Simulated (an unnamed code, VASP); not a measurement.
# SiTe2 in two plane-wave programs, part 2 of 2

Aim: how closely do two programs agree when they are given the same cell, functional and k mesh? The cell is taken from a series of runs on this material, whose earlier steps may have relaxed, scaled, displaced or heated it; both programs get it as it stands.

VASP 6.6.1 and the unnamed code.

So far: Starting point; VASP: zone-centre phonons, PBEsol.

## 3. The unnamed code: zone-centre phonons, PBEsol

Level of this step: the unnamed code beside VASP: Kohn-Sham DFT, plane waves, PBEsol (unnamed code).

The unnamed code runs on its PAW soft_1 files.

The same cell, functional, mesh and smearing now go to the unnamed code, which takes its cutoff from its data sets.

input.yaml reads:

```yaml
crystal:
  lattice:
    - [3.7770019493, 0.0, 0.0]
    - [-1.8885009747, 3.2709796383, 0.0]
    - [0.0, 0.0, 30.424]
  atoms:
    - { symbol: Si, position: [0.0, 0.0, 0.328687878] }
    - { symbol: Te, position: [0.3333333333, 0.6666666667, 0.3815202449] }
    - { symbol: Te, position: [0.6666666667, 0.3333333333, 0.2758555111] }
  periodic: [true, true, false]
kpoints:
  mp_grid: { grid: [15, 15, 1] }
hamiltonian:
  xc: pbesol
  pseudopotentials: { kind: paw, paw: { folder: soft_1 }, xc_functional: pbe }
scf:
  occupations: { method: methfessel_paxton, width: 0.2 }
output:
  eigenvalues: true
phonons:
  method: dfpt
```

Launch:

```bash
$ dft run input.yaml --threads 8 --pin off --max-ram 16384MiB --backend cpu --events-out ev --progress --plain --runs-dir out
```

Numbers of over 12 decimals in the logs are rounded to 6 here.

The program printed:

```text
Warning: crystal.symmetry: narrowed to the stabiliser of the run's FFT grids — unitary ops 12 → 6. A phonons.method: dfpt run fills in the rows of the dynamical matrix that it does not solve by its symmetry operations, which is exact only for operations that map its FFT grids onto themselves: filled in by any other, the frequencies could depend on the order in which like atoms are typed, or, by more than the grids' own error, on where the crystal sits among the grids' points. Excluded: 6 operations. The run can therefore solve more perturbations, solve them on more k-points, or both, and cost more. [rest of the remark cut]
Engine: dft, aarch64-unknown-linux-gnu
Pseudopotentials: kind: paw
Pseudopotential: Si, paw, valence charge 4, recommended cutoff 420 eV (normal), soft_1/Si.paw
Pseudopotential: Te, paw, valence charge 16, recommended cutoff 420 eV (normal), soft_1/Te.paw
Functional definition: PBEsol
  exchange = pbesol_x
  correlation = pbesol_c
Crystal: 3 atoms, lattice volume = 375.873 Å³
Basis set: ecut = 420 eV, 7361 PW (Γ), exchange–correlation on 54×54×432 points (8 copies of the dense FFT grid, shifted against one another)
Bands: 22, of which v1, the nominal top of the filled ones, is band 18 counted from 1 (17 counted from 0)
Symmetry: 12 space group operations
k-points: 64 of 225 (irreducible under 2 space group operations, time reversal used)
Non-local potential: Si, projectors of the file, l = 0: 2, l = 1: 2, l = 2: 1
Non-local potential: Te, projectors of the file, l = 0: 2, l = 1: 2, l = 2: 2, l = 3: 1
PAW form: soft (Blöchl's): semilocal exchange-correlation on the pseudo side does not see the compensation charge
PAW frozen core: Si, regenerated for the run's functional, and the local potential with it (the file was generated under x = pbe(κ = 0.804, μ = 0.219515), c = pbe(β = 0.066725))
PAW frozen core: Te, regenerated for the run's functional, and the local potential with it (the file was generated under x = pbe(κ = 0.804, μ = 0.219515), c = pbe(β = 0.066725))
PAW one-centre angular grid: Si, 110 points (default); XC on 64 Gauss nodes
PAW one-centre angular grid: Te, 590 points (default); XC on 64 Gauss nodes
Initial density: superposition of atomic densities (neutral atoms: chi_scale 0, normalization atom)
Initial wavefunctions: pseudopotential atomic-orbital guess
Functional: x = pbesol(κ = 0.804, μ = 0.123457), c = pbesol(β = 0.046)
iter 1 solved again at ethr=1.46e-3 eV; its pass at ethr=3.10e-3 eV (dr2=5.26e-1 eV) is discarded
SCF iter   1: F=—  HF=-14424.669488 eV  |F-HF|=—  |Δ(HF+E_count)|=         —  Δρ=9.67e-3  dr2=5.36e-1  ethr=1.46e-3  ⟨swp⟩=1.6  Hψ=14079  notcnv=0
preconditioner: auto → LDOS  [metal: Δε(μ)=0.013 eV  Ē_g=8.525 eV  σ=0.200 eV  W_gap=0.05  n_scr=16 (ndim 8)  ℏωp=7.7 eV  f_vac=0.747  D(μ)=1.51/eV (n_scr^D=8)  β→1.0]
SCF iter   2: F=—  HF=-14424.587293 eV  |F-HF|=—  |Δ(HF+E_count)|=   8.22e-2  S|Δr|=    0.00e0  Δρ=3.42e-3  dr2=1.46e-1  ethr=1.46e-3  ⟨swp⟩=4.6  Hψ=3580  notcnv=0
SCF iter   3: F=—  HF=-14424.564546 eV  |F-HF|=—  |Δ(HF+E_count)|=   2.27e-2  S|Δr|=    0.00e0  Δρ=1.64e-3  dr2=2.19e-2  ethr=4.05e-4  ⟨swp⟩=3.8  Hψ=4090  notcnv=0
SCF iter   4: F=—  HF=-14424.559621 eV  |F-HF|=—  |Δ(HF+E_count)|=   4.93e-3  S|Δr|=    0.00e0  Δρ=2.72e-4  dr2=7.61e-4  ethr=6.09e-5  ⟨swp⟩=3.6  Hψ=3062  notcnv=0
SCF iter   5: F=—  HF=-14424.559492 eV  |F-HF|=—  |Δ(HF+E_count)|=   1.29e-4  S|Δr|=    0.00e0  Δρ=7.62e-5  dr2=4.10e-5  ethr=2.11e-6  ⟨swp⟩=3.8  Hψ=3226  notcnv=0
SCF iter   6: F=—  HF=-14424.559482 eV  |F-HF|=—  |Δ(HF+E_count)|=   9.40e-6  S|Δr|=    0.00e0  Δρ=1.28e-5  dr2=6.43e-7  ethr=1.14e-7  ⟨swp⟩=3.9  Hψ=3594  notcnv=0
SCF iter   7: F=—  HF=-14424.559526 eV  |F-HF|=—  |Δ(HF+E_count)|=   4.34e-5  S|Δr|=    0.00e0  Δρ=3.03e-6  dr2=3.89e-8  ethr=1.79e-9  ⟨swp⟩=3.1  Hψ=3014  notcnv=0
SCF iter   8: F=—  HF=-14424.559526 eV  |F-HF|=—  |Δ(HF+E_count)|=   6.28e-8  S|Δr|=    0.00e0  Δρ=4.07e-7  dr2=5.68e-10  ethr=1.08e-10  ⟨swp⟩=3.2  Hψ=3147  notcnv=0
SCF iter   9: F=—  HF=-14424.559526 eV  |F-HF|=—  |Δ(HF+E_count)|=   8.70e-9  S|Δr|=    0.00e0  Δρ=8.09e-8  dr2=2.45e-11  ethr=1.58e-12  ⟨swp⟩=4.1  Hψ=3460  notcnv=0
SCF iter  10: F=-14424.559526 eV  HF=-14424.559526 eV  |F-HF|=1.82e-11  |Δ(HF+E_count)|=  9.31e-10  S|Δr|=    0.00e0  Δρ=9.12e-9  dr2=4.40e-13  ethr=1.00e-12  ⟨swp⟩=14.8  Hψ=10634  notcnv=0
SCF 1 converged in 10 iterations: F = -14424.559526 eV  dr2 = 4.40e-13
  greatest PAW one-centre occupation: 0.998 electrons in one spin orbital (limit 2), on the Te atom at site 2 (counted from 0), in its partial waves of l = 2
DFPT response loops at Γ: preconditioner auto → none (partly filled bands, converged f_vac=0.751); β = 0.50; Broyden in place of MSR1
SCF converged after 10 iterations
Stability not checked: this state was not tested for a lower state beside it, because cold or Methfessel-Paxton smearing, or corrected tetrahedra, fill the levels in a way that the test cannot read (fill_not_monotonic; see scf.lower_state_search)
Free energy (F): -14424.559526 eV
Harris-Foulkes:  -14424.559526 eV  (|F-HF|=1.82e-11)
Internal energy: -14424.559153 eV  (E = F + TS)
E sigma→0 (E₀):  -14424.559433 eV
Entropy (-TS):   -0.000373 eV (-0.124 meV/atom)
Fermi energy:    -4.960167 eV
--- Per-component energies (eV) ---
  E_band       = -992.040542
  E_kinetic    = 386.563628
  E_local      = -57988.402098  (includes V_loc(G=0)·N_el)
  E_nonlocal   = 157.909677
  E_hartree    = 28748.626639
  E_xc         = -299.092263
  E_vxc        = -251.766978  (∫ρ·V_xc dr)
  E_paw        = -9684.332853  (= ΣΔE_a)
  E_vpaw       = -793.598258  (= ΣTr[D̂ρ^β])
  E_aug_tail   = 0.000214  (compensation charges beyond the density's cutoff)
  E_ewald      = 24253.386719
  E_core_change = 0.781183  (= ΣΔE_core)
  E_smearing   = -0.000373  (= −TS)
  E_closure    = 0.000000  (closes the sum)
  Σ components = -14424.559526   (vs F -14424.559526, Δ=0.00e0)
--- Band table (eV; the first three rows and the last of 64) ---
  k-point 0: bands = [... 14 lower, -5.5065, -5.5065, -4.9198, -4.9198, -3.5603, -1.8824, -1.6265, -1.6265]
  k-point 1: bands = [... 14 lower, -6.1843, -5.7758, -5.2271, -4.7791, -3.1339, -1.8576 (-1.8576°), -1.5577, -1.4359]
  k-point 2: bands = [... 14 lower, -6.6852, -6.2353, -5.9781, -4.6971, -2.9638, -1.8880, -1.3296, -0.7325]
  k-point 63: bands = [... 14 lower, -8.8257, -7.9620, -6.9146, -5.7475, -3.7434, -1.8334, -0.4620, 0.1277]
  ° read free of the cell's end (the report's vacuum.weakly_bound_levels)
--- Phonons (Γ-DFPT): 6 representative perturbations + reference, on 64 of 225 k-points (Σ response iterations 22) ---
  ASR residual: 3.472e-5 → 0.000e0 eV/Å²; symmetrization residual: 1.057e-5 eV/Å²
  The last average, over the group as it would stand without the narrowing to the FFT grids, took up to 5.693e-7 eV/Å² of the zone centre's force constants
  ASR residual per site (eV/Å²): 3.47e-5 8.50e-6 7.48e-6
  Γ frequencies (cm⁻¹): 0.00 0.00 0.00 81.03 81.03 146.05 202.52 202.52 305.28
  non-analytic LO–TO correction: not included (Born effective charges unavailable; polar crystals: no LO–TO splitting at Γ)
```

Run time: 42 s. Hardware: 8 threads of Arm Neoverse V2, shared host; peak memory 2.1 GiB.

In the SCF lines HF is the Harris–Foulkes energy and dr2 the Hartree energy of the density residual, in eV; the loop may stop once dr2 is under the threshold and the program's other checks hold. Hψ counts applications of the Hamiltonian.

## 4. Differences

Known differences besides the potentials themselves: the unnamed code cuts the interaction across the vacuum, VASP repeats the sheet with a dipole correction (LDIPOL); the data sets hold 36 valence electrons in the unnamed code (on its PAW soft_1 files) and 16 in VASP; the cutoff is 420 eV in the unnamed code and 500 eV in VASP; the unnamed code makes its cores anew for this functional, VASP keeps those of its PBE data sets. Total energies have different zeros and are not compared.

The two programs side by side:

| quantity | unnamed code | VASP | difference |
| --- | --- | --- | --- |
| frequency 1 of the sorted lists (cm⁻¹) | 0.0 | -88.0 | +88.0 |

That frequency is where the two lists differ most. Here are all the zone-centre modes by rising frequency (cm⁻¹; imaginary ones negative). Three are rigid translations and should lie at zero:

| program | modes |
| --- | --- |
| unnamed code | 0.0, 0.0, 0.0, 81.0, 81.0, 146.1, 202.5, 202.5, 305.3 |
| VASP | -88.0, -0.1, -0.1, 81.7, 81.7, 146.8, 205.8, 205.8, 278.8 |

Not compared: the zone-centre modes one by one (VASP has an acoustic mode far from zero). Where the cell holds vacuum, a pressure given here is an average over it and none of the material.

## 5. Results

```yaml
difference_in_frequency_1_of_the_sorted_lists_zone_centre_phonons_pbesol: 88 cm⁻¹
```

In words: The difference in frequency 1 of the sorted lists is 88 cm⁻¹ (zone-centre phonons, PBEsol). The data sets hold unlike numbers of valence electrons (36 in the unnamed code and 16 in VASP), so part of the differences may come from the potentials. What causes the difference of the zone-centre phonons, PBEsol pair stays open here. 1 further pair of this series is not shown here. Such differences can come from data sets, numerical settings and the points named under the comparisons, not from the functional's error against experiment.

## Correction: the dipole correction in a response run

The run discussed here is shown in an earlier part, not in this one.

The input of VASP's phonon run of SiTe2 at PBEsol with ENCUT = 500 combines linear response (IBRION = 8) with the dipole correction (LDIPOL). VASP doesn't warn of that, but in this version the combination can spoil the modes that move atoms along the normal. The modes show it: a free slab can be moved in any direction at no cost, so three of them must be zero, yet only two lie within 10 cm⁻¹ of zero.

The rerun leaves the dipole correction out. Changes to INCAR:

```diff
-LDIPOL = .TRUE.
-IDIPOL = 3
-DIPOL = 0.5 0.5 0.329
-LVHAR = .TRUE.
-KPAR = 2
+KPAR = 8
```

KPAR shares the k points among the ranks. The runs side by side:

| run | LDIPOL |
| --- | --- |
| first run | on |
| rerun | off |
| finite displacements | on |

The modes in cm⁻¹, with imaginary ones negative and each column sorted, so that a row need not be the same vibration throughout:

| no. | first run | rerun | finite displacements | unnamed code, unchanged |
| --- | --- | --- | --- | --- |
| 1 | -88.0 | -0.1 | 0.0 | 0.0 |
| 2 | -0.1 | -0.1 | 0.0 | 0.0 |
| 3 | -0.1 | 0.0 | 0.0 | 0.0 |
| 4 | 81.7 | 81.7 | 81.8 | 81.0 |
| 5 | 81.7 | 81.7 | 81.8 | 81.0 |
| 6 | 146.8 | 146.8 | 146.8 | 146.1 |
| 7 | 205.8 | 205.8 | 205.7 | 202.5 |
| 8 | 205.8 | 205.8 | 205.7 | 202.5 |
| 9 | 278.8 | 307.7 | 307.8 | 305.3 |

Finite displacements (IBRION = 6) are an independent check, and do work with the dipole correction. Row by row, the rerun and that check differ by at most 0.2 cm⁻¹. Differences are taken before rounding. The first run was on 2 MPI ranks of Intel Xeon Platinum 8259CL at 2.50GHz (Skylake/Cascade Lake), shared host. The new runs used another build of VASP 6.6.1, on 8 MPI ranks of AMD EPYC (Zen 4) in a virtual machine, shared host.

Row by row, the first run and the rerun differ most at no. 1 (-88.0 against -0.1 cm⁻¹) and no. 9 (278.8 against 307.7 cm⁻¹). Row by row, the rerun and the unnamed code differ by at most 3.4 cm⁻¹. The new values replace the first ones. The other numbers above are still those of the first settings.

[Lines on the potential files, build, host, timing and source positions are cut from VASP's logs without a mark.]

[Logs are printed without paths, hosts, clocks, repeated set-up lines and the standing remarks that a program may print on its own settings, such as how far it seeks lower states.]

[Hosts, paths, dates, database ids (printed as entryN), source tags and the programs' standing remarks are cut or masked in the printed files.]

[VASP runs that did not converge can be left out without a line of their own.]
